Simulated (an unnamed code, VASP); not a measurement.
# Cross-check of SiTe2 between VASP and the unnamed code, part 2 of 2

Aim: how closely do two programs agree when they are given the same cell, functional and k mesh? The cell is taken from a series of runs on this material, whose earlier steps may have relaxed, scaled, displaced or heated it; both programs get it as it stands.

VASP 6.6.1 and the unnamed code.

So far: Set-up; VASP: zone-centre phonons, PBEsol.

**3. The unnamed code: zone-centre phonons, PBEsol**

Level of this step: the unnamed code beside VASP: Kohn-Sham DFT, plane waves, PBEsol (unnamed code).

The unnamed code runs on its PAW soft_1 files.

The same cell, functional, mesh and smearing now go to the unnamed code, which takes its cutoff from its data sets.

input.yaml reads:

```yaml
crystal:
  lattice:
    - [3.7396058904, 0.0, 0.0]
    - [-1.8698029452, 3.2062077642, 0.0]
    - [0.0, 0.0, 30.424]
  atoms:
    - { symbol: Si, position: [0.0, 0.0, 0.328687878] }
    - { symbol: Te, position: [0.3343081971, 0.6686163943, 0.3819566385] }
    - { symbol: Te, position: [0.6656918029, 0.3313836057, 0.2754191175] }
  periodic: [true, true, false]
kpoints:
  mp_grid: { grid: [15, 15, 1] }
hamiltonian:
  xc: pbesol
  pseudopotentials: { kind: paw, paw: { folder: soft_1 }, xc_functional: pbe }
scf:
  occupations: { method: methfessel_paxton, width: 0.2 }
output:
  eigenvalues: true
phonons:
  method: dfpt
```

Command:

```console
$ dft run input.yaml --threads 8 --pin off --max-ram 16384MiB --backend cpu --events-out ev --progress --plain --runs-dir out
```

Numbers of over 12 decimals in the logs are rounded to 6 here.

Output:

```text
Warning: crystal.symmetry: narrowed to the stabiliser of the run's FFT grids — unitary ops 4 → 2. A phonons.method: dfpt run fills in the rows of the dynamical matrix that it does not solve by its symmetry operations, which is exact only for operations that map its FFT grids onto themselves: filled in by any other, the frequencies could depend on the order in which like atoms are typed, or, by more than the grids' own error, on where the crystal sits among the grids' points. Excluded: 2 operations. The run can therefore solve more perturbations, solve them on more k-points, or both, and cost more. [rest of the remark cut]
Engine: dft, aarch64-unknown-linux-gnu
Pseudopotentials: kind: paw
Pseudopotential: Si, paw, valence charge 4, recommended cutoff 420 eV (normal), soft_1/Si.paw
Pseudopotential: Te, paw, valence charge 16, recommended cutoff 420 eV (normal), soft_1/Te.paw
Functional definition: PBEsol
  exchange = pbesol_x
  correlation = pbesol_c
Crystal: 3 atoms, lattice volume = 364.782 Å³
Basis set: ecut = 420 eV, 7169 PW (Γ), exchange–correlation on 50×50×432 points (8 copies of the dense FFT grid, shifted against one another)
Bands: 22, of which v1, the nominal top of the filled ones, is band 18 counted from 1 (17 counted from 0)
Symmetry: 4 space group operations
k-points: 64 of 225 (irreducible under 2 space group operations, time reversal used)
Non-local potential: Si, projectors of the file, l = 0: 2, l = 1: 2, l = 2: 1
Non-local potential: Te, projectors of the file, l = 0: 2, l = 1: 2, l = 2: 2, l = 3: 1
PAW form: soft (Blöchl's): semilocal exchange-correlation on the pseudo side does not see the compensation charge
PAW frozen core: Si, regenerated for the run's functional, and the local potential with it (the file was generated under x = pbe(κ = 0.804, μ = 0.219515), c = pbe(β = 0.066725))
PAW frozen core: Te, regenerated for the run's functional, and the local potential with it (the file was generated under x = pbe(κ = 0.804, μ = 0.219515), c = pbe(β = 0.066725))
PAW one-centre angular grid: Si, 110 points (default); XC on 64 Gauss nodes
PAW one-centre angular grid: Te, 590 points (default); XC on 64 Gauss nodes
Initial density: superposition of atomic densities (neutral atoms: chi_scale 0, normalization atom)
Initial wavefunctions: pseudopotential atomic-orbital guess
Functional: x = pbesol(κ = 0.804, μ = 0.123457), c = pbesol(β = 0.046)
iter 1 solved again at ethr=1.69e-3 eV; its pass at ethr=3.10e-3 eV (dr2=6.10e-1 eV) is discarded
SCF iter   1: F=—  HF=-14424.692217 eV  |F-HF|=—  |Δ(HF+E_count)|=         —  Δρ=9.91e-3  dr2=6.27e-1  ethr=1.69e-3  ⟨swp⟩=1.5  Hψ=14240  notcnv=0
preconditioner: auto → LDOS  [metal: Δε(μ)=0.047 eV  Ē_g=8.631 eV  σ=0.200 eV  W_gap=0.20  n_scr=16 (ndim 8)  ℏωp=7.8 eV  f_vac=0.746  D(μ)=1.44/eV (n_scr^D=8)  β→1.0]
SCF iter   2: F=—  HF=-14424.606890 eV  |F-HF|=—  |Δ(HF+E_count)|=   8.53e-2  S|Δr|=    0.00e0  Δρ=4.08e-3  dr2=2.20e-1  ethr=1.69e-3  ⟨swp⟩=5.2  Hψ=4127  notcnv=0
SCF iter   3: F=—  HF=-14424.570122 eV  |F-HF|=—  |Δ(HF+E_count)|=   3.68e-2  S|Δr|=    0.00e0  Δρ=1.75e-3  dr2=2.46e-2  ethr=6.11e-4  ⟨swp⟩=3.7  Hψ=4024  notcnv=0
SCF iter   4: F=—  HF=-14424.564642 eV  |F-HF|=—  |Δ(HF+E_count)|=   5.48e-3  S|Δr|=    0.00e0  Δρ=2.91e-4  dr2=7.55e-4  ethr=6.84e-5  ⟨swp⟩=3.7  Hψ=3094  notcnv=0
SCF iter   5: F=—  HF=-14424.564547 eV  |F-HF|=—  |Δ(HF+E_count)|=   9.57e-5  S|Δr|=    0.00e0  Δρ=6.39e-5  dr2=2.34e-5  ethr=2.10e-6  ⟨swp⟩=3.8  Hψ=3125  notcnv=0
SCF iter   6: F=—  HF=-14424.564543 eV  |F-HF|=—  |Δ(HF+E_count)|=   3.28e-6  S|Δr|=    0.00e0  Δρ=1.28e-5  dr2=4.21e-7  ethr=6.49e-8  ⟨swp⟩=3.2  Hψ=3205  notcnv=0
SCF iter   7: F=—  HF=-14424.564588 eV  |F-HF|=—  |Δ(HF+E_count)|=   4.50e-5  S|Δr|=    0.00e0  Δρ=2.73e-6  dr2=2.83e-8  ethr=1.17e-9  ⟨swp⟩=4.0  Hψ=3802  notcnv=0
SCF iter   8: F=—  HF=-14424.564589 eV  |F-HF|=—  |Δ(HF+E_count)|=   5.58e-8  S|Δr|=    0.00e0  Δρ=6.41e-7  dr2=1.58e-9  ethr=7.85e-11  ⟨swp⟩=2.6  Hψ=2883  notcnv=0
SCF iter   9: F=—  HF=-14424.564589 eV  |F-HF|=—  |Δ(HF+E_count)|=   6.24e-9  S|Δr|=    0.00e0  Δρ=2.13e-7  dr2=1.67e-10  ethr=4.38e-12  ⟨swp⟩=3.3  Hψ=3226  notcnv=0
SCF iter  10: F=-14424.564589 eV  HF=-14424.564589 eV  |F-HF|=2.95e-10  |Δ(HF+E_count)|=   1.82e-9  S|Δr|=    0.00e0  Δρ=4.04e-8  dr2=6.82e-12  ethr=1.00e-12  ⟨swp⟩=14.3  Hψ=13159  notcnv=0
SCF 1 converged in 10 iterations: F = -14424.564589 eV  dr2 = 6.82e-12
  greatest PAW one-centre occupation: 0.998 electrons in one spin orbital (limit 2), on the Te atom at site 2 (counted from 0), in its partial waves of l = 2
DFPT response loops at Γ: preconditioner auto → none (partly filled bands, converged f_vac=0.751); β = 0.50; Broyden in place of MSR1
SCF converged after 10 iterations
Stability not checked: this state was not tested for a lower state beside it, because cold or Methfessel-Paxton smearing, or corrected tetrahedra, fill the levels in a way that the test cannot read (fill_not_monotonic; see scf.lower_state_search)
Free energy (F): -14424.564589 eV
Harris-Foulkes:  -14424.564589 eV  (|F-HF|=2.95e-10)
Internal energy: -14424.564093 eV  (E = F + TS)
E sigma→0 (E₀):  -14424.564465 eV
Entropy (-TS):   -0.000496 eV (-0.165 meV/atom)
Fermi energy:    -4.805767 eV
Step filling:    the computed levels leave a gap of 0.0151 eV = 0.1 smearing widths at the electron count; against every level under it full and every level over it empty, smearing changes F+E_penalty+E_count by -1.120 meV and its σ→0 estimate by -0.996 meV
--- Per-component energies (eV) ---
  E_band       = -990.839973
  E_kinetic    = 387.675060
  E_local      = -59478.762420  (includes V_loc(G=0)·N_el)
  E_nonlocal   = 158.202139
  E_hartree    = 29494.168059
  E_xc         = -299.651339
  E_vxc        = -252.494668  (∫ρ·V_xc dr)
  E_paw        = -9684.471249  (= ΣΔE_a)
  E_vpaw       = -793.796266  (= ΣTr[D̂ρ^β])
  E_aug_tail   = 0.000211  (compensation charges beyond the density's cutoff)
  E_ewald      = 24997.494262
  E_core_change = 0.781183  (= ΣΔE_core)
  E_smearing   = -0.000496  (= −TS)
  E_closure    = 0.000000  (closes the sum)
  Σ components = -14424.564589   (vs F -14424.564589, Δ=0.00e0)
--- Band table (eV; the first three rows and the last of 64) ---
  k-point 0: bands = [... 14 lower, -5.3342, -5.2316, -4.7327, -4.6609, -3.2318, -1.5654, -1.4440, -1.3728]
  k-point 1: bands = [... 14 lower, -5.9280, -5.6190, -5.0068, -4.5941, -2.8182, -1.6718 (-1.6718°), -1.3727, -1.0807]
  k-point 2: bands = [... 14 lower, -6.7810, -6.1043, -5.8166, -4.5354, -2.7530, -1.7035 (-1.7035°), -1.1348, -0.5460]
  k-point 63: bands = [... 14 lower, -8.8191, -7.9816, -6.9498, -5.7425, -3.6235, -1.7837, -0.2868, 0.3186]
  ° read free of the cell's end (the report's vacuum.weakly_bound_levels)
--- Phonons (Γ-DFPT): 9 representative perturbations + reference, on 64 of 225 k-points (Σ response iterations 33) ---
  ASR residual: 3.411e-5 → 0.000e0 eV/Å²; symmetrization residual: 1.101e-5 eV/Å²
  The last average, over the group as it would stand without the narrowing to the FFT grids, took up to 6.625e-7 eV/Å² of the zone centre's force constants
  ASR residual per site (eV/Å²): 1.91e-5 3.23e-5 3.41e-5
  Γ frequencies (cm⁻¹): 0.00 0.00 0.00 83.05 83.38 148.07 206.91 209.11 304.11
  non-analytic LO–TO correction: not included (Born effective charges unavailable; polar crystals: no LO–TO splitting at Γ)
```

It took 64 s on 8 threads of Arm Neoverse V2, shared host; peak memory 2 GiB.

**4. Side by side**

Known differences besides the potentials themselves: the unnamed code cuts the interaction across the vacuum, VASP repeats the sheet with a dipole correction (LDIPOL); the data sets hold 36 valence electrons in the unnamed code (on its PAW soft_1 files) and 16 in VASP; the cutoff is 420 eV in the unnamed code and 500 eV in VASP; the unnamed code makes its cores anew for this functional, VASP keeps those of its PBE data sets. Total energies have different zeros and are not compared.

The two programs side by side:

```
                              quantity  unnamed  VASP  difference
frequency 1 of the sorted lists (cm⁻¹)     0.0  -90.5       +90.5
```

That frequency is where the two lists differ most. Here are all the zone-centre modes by rising frequency (cm⁻¹; imaginary ones negative). Three are rigid translations and should lie at zero:

| program | modes |
| --- | --- |
| unnamed code | 0.0, 0.0, 0.0, 83.0, 83.4, 148.1, 206.9, 209.1, 304.1 |
| VASP | -90.5, -0.1, 0.0, 83.9, 84.3, 149.0, 210.2, 212.3, 277.8 |

Not compared: the zone-centre modes one by one (VASP has an acoustic mode far from zero). Where the cell holds vacuum, a pressure given here is an average over it and none of the material.

**5. What came out**

| Quantity | Value |
| --- | --- |
| difference in frequency 1 of the sorted lists (zone-centre phonons, PBEsol) | 91 cm⁻¹ |

What this shows: The difference in frequency 1 of the sorted lists is 91 cm⁻¹ (zone-centre phonons, PBEsol). The data sets hold unlike numbers of valence electrons (36 in the unnamed code and 16 in VASP), so part of the differences may come from the potentials. What causes the difference of the zone-centre phonons, PBEsol pair stays open here. Such differences can come from data sets, numerical settings and the points named under the comparisons, not from the functional's error against experiment.

**Going back: the dipole correction in a response run**

The run discussed here is shown in an earlier part, not in this one.

The input of VASP's phonon run of SiTe2 at PBEsol combines linear response (IBRION = 8) with the dipole correction (LDIPOL). VASP doesn't warn of that, but in this version the combination can spoil the modes that move atoms along the normal. The modes show it: a free slab can be moved in any direction at no cost, so three of them must be zero, yet only two lie within 10 cm⁻¹ of zero.

The rerun leaves the dipole correction out. Changes to INCAR:

```diff
-LDIPOL = .TRUE.
-IDIPOL = 3
-DIPOL = 0.5 0.5 0.329
-LVHAR = .TRUE.
-KPAR = 2
+KPAR = 8
```

KPAR shares the k points among the ranks. Before and after:

| run | LDIPOL |
| --- | --- |
| first run | on |
| rerun | off |
| finite displacements | on |

The modes in cm⁻¹, with imaginary ones negative and each column sorted, so that a row need not be the same vibration throughout:

| no. | first run | rerun | finite displacements | unnamed code, unchanged |
| --- | --- | --- | --- | --- |
| 1 | -90.5 | -0.2 | -0.1 | 0.0 |
| 2 | -0.1 | 0.0 | 0.0 | 0.0 |
| 3 | 0.0 | 0.0 | 0.0 | 0.0 |
| 4 | 83.9 | 83.9 | 83.8 | 83.0 |
| 5 | 84.3 | 84.2 | 84.2 | 83.4 |
| 6 | 149.0 | 149.0 | 148.9 | 148.1 |
| 7 | 210.2 | 210.2 | 210.2 | 206.9 |
| 8 | 212.3 | 212.3 | 212.4 | 209.1 |
| 9 | 277.8 | 307.0 | 307.2 | 304.1 |

Finite displacements (IBRION = 6) are an independent check, and do work with the dipole correction. Row by row, the rerun and that check differ by at most 0.2 cm⁻¹. The first run was on 2 MPI ranks of AMD EPYC 9R45 (Zen 5), shared host. The new runs used another build of VASP 6.6.1, on 8 MPI ranks of AMD EPYC (Zen 3) in a virtual machine, shared host.

Row by row, the first run and the rerun differ most at no. 1 (-90.5 against -0.2 cm⁻¹) and no. 9 (277.8 against 307.0 cm⁻¹). Row by row, the rerun and the unnamed code differ by at most 3.3 cm⁻¹. The new values replace the first ones. The other numbers above are still those of the first settings.

[Lines on the potential files, build, host, timing and source positions are cut from VASP's logs without a mark.]

[Logs are printed without paths, hosts, clocks, repeated set-up lines and the standing remarks that a program may print on its own settings, such as how far it seeks lower states.]

[Hosts, paths, dates, database ids (printed as entryN), source tags and the programs' standing remarks are cut or masked in the printed files.]

[VASP runs that did not converge can be left out without a line of their own.]
